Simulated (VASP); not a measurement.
Wanted: the native input for a VASP 6.6.1 run.

| Item | Value |
| --- | --- |
| Task | G0W0 quasiparticle levels |
| Functional | PBE |
| Potentials or basis | VASP PAW PBE potentials, release 64 (Si_GW, C_GW) |
| Cutoff | 500 eV |
| k mesh | 2 × 2 × 2 |
| Occupations | gaussian, width 0.01 eV |
| Spin | no spin polarisation |
| Dipole correction | no |
| GW scheme | G0W0 |
| GW iterations | 1 |
| Cutoff of the response function | 143.3 |
| Frequency points | 48 |
| Empty bands | 144 |
| Further INCAR settings | ALGO = EVGW0; EDIFF = 1e-08; NBANDS = 148 |

Crystal: SiC.

```
Si C
1.0
     0.00000    2.17900    2.17900
     2.17900    0.00000    2.17900
     2.17900    2.17900    0.00000
Si C
1 1
Direct
  0.00000 0.00000 0.00000
  0.25000 0.25000 0.25000
```

These files were run (other wordings do the same):

POSCAR

```
SiC
1.0
    0.0000000000      2.1790000000      2.1790000000
    2.1790000000      0.0000000000      2.1790000000
    2.1790000000      2.1790000000      0.0000000000
Si C
1 1
Direct
    0.0000000000      0.0000000000      0.0000000000
    0.2500000000      0.2500000000      0.2500000000
```

INCAR.step1

```
PREC     = Accurate       # precision mode
ENCUT    = 500            # plane-wave cutoff, eV
EDIFF    = 1E-8           # SCF threshold, eV
ISMEAR   = 0              # smearing method
SIGMA    = 0.01           # smearing width, eV
LREAL    = F              # projectors in reciprocal space
LASPH    = T              # aspherical terms in the spheres
NELM     = 80             # most SCF steps
ALGO     = Normal         # electronic algorithm
LWAVE    = T              # write WAVECAR
LCHARG   = F              # write CHGCAR
GGA      = PE             # functional
```

INCAR.step2

```
PREC     = Accurate       # precision mode
ENCUT    = 500            # plane-wave cutoff, eV
EDIFF    = 1E-8           # SCF threshold, eV
ISMEAR   = 0              # smearing method
SIGMA    = 0.01           # smearing width, eV
LREAL    = F              # projectors in reciprocal space
LASPH    = T              # aspherical terms in the spheres
NELM     = 1              # most SCF steps
ALGO     = Exact          # electronic algorithm
LWAVE    = T              # write WAVECAR
LCHARG   = F              # write CHGCAR
GGA      = PE             # functional
NBANDS   = 148            # bands
LOPTICS  = T              # frequency-dependent dielectric function
ISTART   = 1
```

INCAR.step3

```
PREC     = Accurate       # precision mode
ENCUT    = 500            # plane-wave cutoff, eV
EDIFF    = 1E-8           # SCF threshold, eV
ISMEAR   = 0              # smearing method
SIGMA    = 0.01           # smearing width, eV
LREAL    = F              # projectors in reciprocal space
LASPH    = T              # aspherical terms in the spheres
ALGO     = EVGW0          # electronic algorithm
LWAVE    = F              # write WAVECAR
LCHARG   = F              # write CHGCAR
GGA      = PE             # functional
NELMGW   = 1            
NBANDS   = 148            # bands
ENCUTGW  = 143.3          # cutoff of the response function
NOMEGA   = 48             # frequency points
PRECFOCK = Fast         
ISTART   = 1            
NBANDSGW = 12
```

KPOINTS

```
Automatic mesh
0
Gamma
  2 2 2
```

Potentials or basis: VASP PAW PBE potentials, release 64 (Si_GW, C_GW).

Launch:

```sh
$ cat potpaw_PBE.64/Si_GW/POTCAR potpaw_PBE.64/C_GW/POTCAR > POTCAR
$ cp INCAR.step1 INCAR
$ mpirun -np 1 vasp_std > vasp.out
$ cp INCAR.step2 INCAR
$ mpirun -np 1 vasp_std > vasp.out
$ cp INCAR.step3 INCAR
$ mpirun -np 1 vasp_std > vasp.out
```

It gave:

```json
{
 "Band gap on the k mesh, mean-field level": "0.94 eV, indirect (least direct gap 4.30 eV)",
 "Quasiparticle gap": "1.47 eV",
 "Least direct quasiparticle gap": "5.04 eV"
}
```

Caveat: the k points lie up to 1.25 Å⁻¹ apart; screening cutoff and mesh are small and nothing is extrapolated, so the quasiparticle values aren't converged.

It took 12 s on 1 thread of Intel(R) Xeon(R) Platinum 8488C (Sapphire Rapids), with other jobs on the host, peak memory 0.16 GiB.

Follow-up:

The output of the VASP run above holds a warning:

```
Automatic setting of frequency mesh for GW failed. Frequency mesh
properly not suitable for determining QP energies. Consider
increasing number of kpoints.
```

The frequency grid, with NOMEGA = 48 and OMEGAMAX left to VASP, is too coarse for a Kohn–Sham gap of 0.94 eV. The warning speaks of k-points, but it appears when OMEGAMAX/NOMEGA is more than about half the Kohn–Sham gap, and a denser frequency grid ends it on the same k mesh.

So the calculation was run again with these lines in the INCAR, all else as before:

```
NOMEGA = 96
OMEGAMAX = 30
```

The warning no longer appears. A third run, with NOMEGA = 192, tests whether that is enough.

|  | first run | second run | third run |
| --- | --- | --- | --- |
| quasiparticle gap (eV) | 1.47 | 1.47 | 1.51 |
| least direct quasiparticle gap (eV) | 5.04 | 5.05 | 5.07 |

Here the coarse grid did little harm: the three values of the gap lie within 0.04 eV, and those of the direct gap within 0.03 eV. That could only be known by checking. The k mesh, the bands and the response cutoff are unchanged, so this says nothing about their convergence.

All runs used VASP 6.6.1, the later ones in a build with local bug fixes that don't change this comparison. The second took 11 s on one core of an Intel Xeon Platinum 8375C, on a shared host.
